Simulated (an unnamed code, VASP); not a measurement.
# Te2Pt: VASP beside the unnamed code, part 3 of 3

Wanted: the spread between two codes on one cell, functional and k mesh. The cell is taken from a series of runs on this material, whose earlier steps may have relaxed, scaled, displaced or heated it; both programs get it as it stands.

VASP 6.6.1 and the unnamed code.

So far: The structure; the unnamed code: zone-centre phonons, LDA, pair 1; VASP: zone-centre phonons, LDA, pair 1; Comparison.

## Step 5: VASP: zone-centre phonons, LDA, pair 2

Level of this step: LDA; plane waves and PAW (Pt, Te) (VASP).

Second derivatives magnify differences that forces hide, and they need a tight electronic threshold.

INCAR

```
SYSTEM = Te2Pt
PREC = Accurate
ENCUT = 500
EDIFF = 1E-08
NELM = 120
ISMEAR = 0
SIGMA = 0.01
LREAL = .FALSE.
ALGO = Normal
GGA = CA
NBANDS = 17
LASPH = .TRUE.
LORBIT = 11
LWAVE = .FALSE.
LCHARG = .FALSE.
ISIF = 2
LDIPOL = .TRUE.
IDIPOL = 3
DIPOL = 0.5 0.5 0.329
LVHAR = .TRUE.
IBRION = 8
GGA_COMPAT = .FALSE.
EFERMI = MIDGAP
NELMDL = -8
KPAR = 2
```

POSCAR

```
Te2Pt
1.0
    4.0162491722      0.0000000000      0.0000000000
   -2.0081245861      3.4099743245      0.0000000000
    0.0000000000      0.0000000000     30.4240000000
Pt Te
1 2
Direct
    0.0000000000      0.0000000000      0.3286878780
    0.3353503215      0.6707006430      0.3731542370
    0.6646496785      0.3292993570      0.2842215190
```

KPOINTS

```
Automatic mesh
0
Gamma
9 9 1
0 0 0
```

PAW data sets: Pt and Te (LDA family, release 64).

The run is started by

```bash
$ mpirun -np 2 vasp_std
```

Numbers of over 12 decimals in the logs are rounded to 6 here.

The log of the run:

```text
[... set-up lines as in an earlier step ...]
 entering main loop
       N       E                     dE             d eps       ncg     rms          rms(c)
DAV:   1     0.161871145593E+03    0.16187E+03   -0.62265E+03   850   0.851E+02
DAV:   2     0.332261513294E+01   -0.15855E+03   -0.15017E+03  1385   0.147E+02
DAV:   3    -0.161734103705E+02   -0.19496E+02   -0.19342E+02  1066   0.638E+01
DAV:   4    -0.165385833661E+02   -0.36517E+00   -0.36475E+00  1303   0.105E+01
[...]
DAV:  30    -0.159546711256E+02   -0.29495E-07    0.28685E-10   838   0.392E-05    0.426E-05
DAV:  31    -0.159546711384E+02   -0.12792E-07    0.31952E-10   797   0.299E-05    0.277E-05
DAV:  32    -0.159546711446E+02   -0.61680E-08    0.34001E-10   834   0.174E-05
   1 F= -.15954671E+02 E0= -.15954671E+02  d E =0.000000E+00
 Linear response reoptimize wavefunctions to high precision
DAV:   1    -0.159546711467E+02   -0.20918E-08    0.36318E-10   786   0.679E-06
DAV:   2    -0.159546711467E+02    0.19099E-10    0.36449E-10   824   0.209E-06
 Linear response DOF=           6
 Linear response progress:
[...]
RMM:   9    -0.425144817240E-01    0.13229E-06    0.61236E-09  1551   0.151E-04    0.675E-05
RMM:  10    -0.425144593438E-01    0.22380E-07    0.81676E-09  1542   0.585E-05    0.246E-05
RMM:  11    -0.425144615372E-01   -0.21934E-08    0.41389E-09  1533   0.317E-05    0.507E-06
 first order change of Fermi-energy   0.81860E-01
 force on displaced ion       2 direction 2 :  -0.000  -7.627  -0.091
 Linear response progress:
  Degree of freedom:   6/  6
       N       E                     dE             d eps       ncg     rms          rms(c)
RMM:   1    -0.818999568276E-01   -0.81900E-01    0.92036E-03  2386   0.118E+00
RMM:   2    -0.737690650898E-01    0.81309E-02   -0.36696E-03  1508   0.328E-01    0.232E-01
RMM:   3    -0.711824602326E-01    0.25866E-02   -0.13680E-02  1569   0.408E-01    0.196E-01
RMM:   4    -0.696062330760E-01    0.15762E-02   -0.13104E-03  1450   0.150E-01    0.941E-02
[...]
RMM:  25    -0.698281019462E-01   -0.28715E-07   -0.65796E-09  1220   0.384E-06    0.392E-07
RMM:  26    -0.698281206417E-01   -0.18696E-07    0.45348E-10  1179   0.371E-06    0.390E-07
RMM:  27    -0.698281265608E-01   -0.59191E-08    0.83174E-10  1074   0.345E-06    0.202E-07
 first order change of Fermi-energy   0.36026E+00
 force on displaced ion       2 direction 3 :  -0.000  -0.093  -9.442
 Linear response finished
```

OUTCAR, selected parts (step 5):

```text
  Total       -1.0831673     -0.2284916      0.0791728      0.0000000      0.0014881      0.0000000
  in kB       -4.1650293     -0.8786033      0.3044376      0.0000000      0.0057220      0.0000000
  external PRESSURE =      -1.5797317 kB  Pullay stress =       0.0000000 kB

 POSITION                                       TOTAL-FORCE (eV/Angst)
 -----------------------------------------------------------------------------------
      0.00000      0.00000     10.00000         0.000000      0.000000      0.000000
      0.00000      2.28707     11.35284         0.000000      0.000846      0.034930
      2.00812      1.12290      8.64716         0.000000     -0.000846     -0.034930
 -----------------------------------------------------------------------------------
    total drift:                               -0.000000      0.000001      0.000002

[... 2 further parts left out ...]
```

## Step 6: unnamed code: zone-centre phonons, LDA, pair 2

The same cell, functional (in two slightly different forms) and mesh now go to the unnamed code, which takes its cutoff from its data sets.

The cell is taken from a series of runs on this material, whose earlier steps may have relaxed, scaled, displaced or heated it; both programs get it as it stands.

input.yaml

```yaml
crystal:
  lattice:
    - [4.0162491722, 0.0, 0.0]
    - [-2.0081245861, 3.4099743245, 0.0]
    - [0.0, 0.0, 30.424]
  atoms:
    - { symbol: Pt, position: [0.0, 0.0, 0.328687878] }
    - { symbol: Te, position: [0.3353503215, 0.670700643, 0.373154237] }
    - { symbol: Te, position: [0.6646496785, 0.329299357, 0.284221519] }
  periodic: [true, true, false]
kpoints:
  mp_grid: { grid: [9, 9, 1] }
hamiltonian:
  xc: lda
  pseudopotentials: { kind: paw, paw: { folder: soft_1 }, xc_functional: pbe }
scf:
  occupations: { method: fixed }
output:
  eigenvalues: true
phonons:
  method: dfpt
```

The run is started by

```bash
$ dft run input.yaml --threads 4 --pin off --max-ram 16384MiB --backend cpu --events-out ev --progress --plain --runs-dir out
```

The log of the run:

```text
[...]
Crystal: 3 atoms, lattice volume = 416.666 Å³
Basis set: ecut = 420 eV, 8229 PW (Γ), exchange–correlation on 54×54×432 points (8 copies of the dense FFT grid, shifted against one another)
Bands: 30, of which v1, the nominal top of the filled ones, is band 25 counted from 1 (24 counted from 0)
Symmetry: 4 space group operations
[...]
k-point 24: bands = [... 21 lower, -8.0961, -7.0729, -6.9085, -5.7363, -4.1722, -3.3639, -0.2667, 0.2424, ... 1 higher]
  ° read free of the cell's end (the report's vacuum.weakly_bound_levels)
[...]
ASR residual: 1.990e-4 → 0.000e0 eV/Å²; symmetrization residual: 5.253e-5 eV/Å²
[...]
ASR residual per site (eV/Å²): 1.99e-4 3.44e-5 4.55e-5
  Γ frequencies (cm⁻¹): 0.00 0.00 0.00 131.82 134.25 157.93 178.90 180.68 184.57
[...]
[key lines of the parts left out:]
SCF converged after 10 iterations
Free energy (F): -25901.653911 eV
Fermi energy:    -4.925205 eV
```

Elapsed: 1.7 min, on 4 threads of Arm Neoverse V2, shared host; peak memory 1.4 GiB.

## Step 7: Side by side

What differs besides the data sets and the points named for the pairs above, as far as they apply: the data sets hold 50 valence electrons in the unnamed code (on its PAW soft_1 files) and 22 in VASP. Total energies have different zeros and are not compared.

Both answers:

```
             quantity  unnamed  VASP  difference
optical mode 1 (cm⁻¹)   131.8  132.2     -0.28 %
optical mode 2 (cm⁻¹)   134.2  134.6     -0.23 %
optical mode 3 (cm⁻¹)   157.9  158.6     -0.45 %
optical mode 4 (cm⁻¹)   178.9  179.2     -0.16 %
optical mode 5 (cm⁻¹)   180.7  181.0     -0.17 %
optical mode 6 (cm⁻¹)   184.6  184.9     -0.19 %
```

Modes are paired by rising frequency, not by their patterns, so a pair may set unlike modes beside each other; they are those without the splitting of longitudinal modes. Where the cell holds vacuum, a pressure given here is an average over it and none of the material.

## Step 8: Summary of results

```yaml
r_m_s_difference_of_the_optical_zone_centre_modes_each_program_s_sorted_by_frequency_zone_centre_phonons_lda_pair_1: 0.44 cm⁻¹
r_m_s_difference_of_the_optical_zone_centre_modes_each_program_s_sorted_by_frequency_zone_centre_phonons_lda_pair_2: 0.42 cm⁻¹
```

In words: The r.m.s. difference of the optical zone-centre modes, each program's sorted by frequency is 0.44 cm⁻¹ (zone-centre phonons, LDA, pair 1). The data sets hold unlike numbers of valence electrons (50 in the unnamed code and 22 in VASP), so part of the differences may come from the potentials. Such differences can come from data sets, numerical settings and the points named under the comparisons, not from the functional's error against experiment.

## Rerun: the dipole correction in a response run

Step 3, named below, is in an earlier part.

The input of VASP's phonon run in step 5 combines linear response (IBRION = 8) with the dipole correction (LDIPOL). VASP doesn't warn of that, but in this version the combination can spoil the modes that move atoms along the normal.

The rerun leaves the dipole correction out. Changes to INCAR:

```diff
-LDIPOL = .TRUE.
-IDIPOL = 3
-DIPOL = 0.5 0.5 0.329
-LVHAR = .TRUE.
-KPAR = 2
+KPAR = 4
```

KPAR shares the k points among the ranks. Before and after:

| run | LDIPOL |
| --- | --- |
| first run | on |
| rerun | off |
| finite displacements | on |

The modes in cm⁻¹, with imaginary ones negative and each column sorted, so that a row need not be the same vibration throughout:

| no. | first run | rerun | finite displacements | unnamed code, unchanged |
| --- | --- | --- | --- | --- |
| 1 | -2.6 | 0.0 | 0.0 | 0.0 |
| 2 | 0.0 | 0.0 | 0.0 | 0.0 |
| 3 | 0.0 | 0.0 | 0.0 | 0.0 |
| 4 | 132.2 | 132.2 | 132.2 | 131.8 |
| 5 | 134.6 | 134.6 | 134.6 | 134.2 |
| 6 | 158.6 | 158.6 | 158.6 | 157.9 |
| 7 | 179.2 | 179.2 | 179.2 | 178.9 |
| 8 | 181.0 | 181.0 | 181.0 | 180.7 |
| 9 | 184.9 | 185.0 | 185.0 | 184.6 |

Finite displacements (IBRION = 6) are an independent check, and do work with the dipole correction. Row by row, the rerun and that check differ by at most 0.1 cm⁻¹. The first run was on 2 MPI ranks of Intel Xeon Platinum 8488C (Sapphire Rapids), shared host. The new runs used another build of VASP 6.6.1, on 4 MPI ranks of AMD EPYC (Zen 3) in a virtual machine, shared host.

Other runs of this study shared this setting, and were rerun too (modes are numbered from the lowest):

| run | quantity | first | rerun |
| --- | --- | --- | --- |
| LDA phonon run, first cell vector 3.977 Å (step 3) | mode 1 (cm⁻¹) | -2.5 | 0.0 |
|  | mode 4 (cm⁻¹) | 133.6 | 133.6 |

Row by row, the first run and the rerun differ by at most 2.6 cm⁻¹. Row by row, the rerun and the unnamed code differ by at most 0.7 cm⁻¹. The other numbers above are still those of the first settings.

[Lines on the potential files, build, host, timing and source positions are cut from VASP's logs without a mark.]

[Logs are printed without paths, hosts, clocks, repeated set-up lines and the standing remarks that a program may print on its own settings, such as how far it seeks lower states.]

[Hosts, paths, dates, database ids (printed as entryN), source tags and the programs' standing remarks are cut or masked in the printed files.]

[VASP runs that did not converge can be left out without a line of their own.]
